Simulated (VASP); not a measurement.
Crystal: MgO (vib).

```
Mg O
1.0
     0.00000    2.12450    2.12450
     2.12450    0.00000    2.12450
     2.12450    2.12450    0.00000
Mg O
1 1
Cartesian
  0.0000 0.0000 0.0000
  2.1245 2.1245 2.1245
```

Base run:

| Property | Result |
| --- | --- |
| Program | VASP 6.6.1 |
| Functional | LDA |
| Potentials or basis | VASP PAW LDA potentials, release 64 (Mg_sv, O) |
| Cutoff | 600 eV |
| k mesh | 8 × 8 × 8 |
| Occupations | gaussian, width 0.1 eV |
| Spin | no spin polarisation |

Its results: band gap on the k mesh 4.43 eV, direct; pressure -9.5 GPa.

The run is repeated on the same cell with these changes: potentials or basis from VASP PAW LDA potentials, release 64 (Mg_sv, O) to VASP PAW LDA potentials, release 64 (Mg, O); cutoff from 600 eV to 520 eV; further incar settings from ALGO = Normal; EDIFF = 1e-06; NBANDS = 15 to ALGO = Normal; EDIFF = 1e-07; NBANDS = 11; valence electrons from 16 to 8. What comes out?

Band gap on the k mesh 4.41 eV, direct; pressure -11.4 GPa.

Caveats: the cutoff is under 1.25 times the usual one of these potentials, so pressure, stress and relaxed cells hold a basis-set (Pulay) error (some runs).


A closer look at the VASP input:

There is a fault in the input of one of the VASP runs behind these results (MgO, LDA, 8×8×8 mesh, Mg_sv). ENCUT = 600 eV leaves little margin over the default cutoff (ENMAX) of the Mg_sv potential. An incomplete basis shows most in the stress, where it acts as a false pressure (Pulay stress), and so also in a relaxed cell. The usual choice for stresses is about 1.3 times the largest ENMAX.

So the calculation was run again with this line in the INCAR, and nothing else changed:

```
ENCUT = 650
```

|  | first run | second run |
| --- | --- | --- |
| pressure (GPa) | -9.49 | -9.85 |
| gap on the k mesh (eV) | 4.43 | 4.43 |

With the change the pressure falls by 0.36 GPa. As far as this setting goes, the second run's values are the better ones. The other settings and the input cell are as before, and weren't tested.

Both runs used VASP 6.6.1, the later one in a build with local bug fixes that don't change this comparison. The second took 4.7 s on one core of an Intel Xeon 6975P-C, on a shared host.

The runs were launched with:

```sh
mpirun -np 1 vasp_std > vasp.out
```
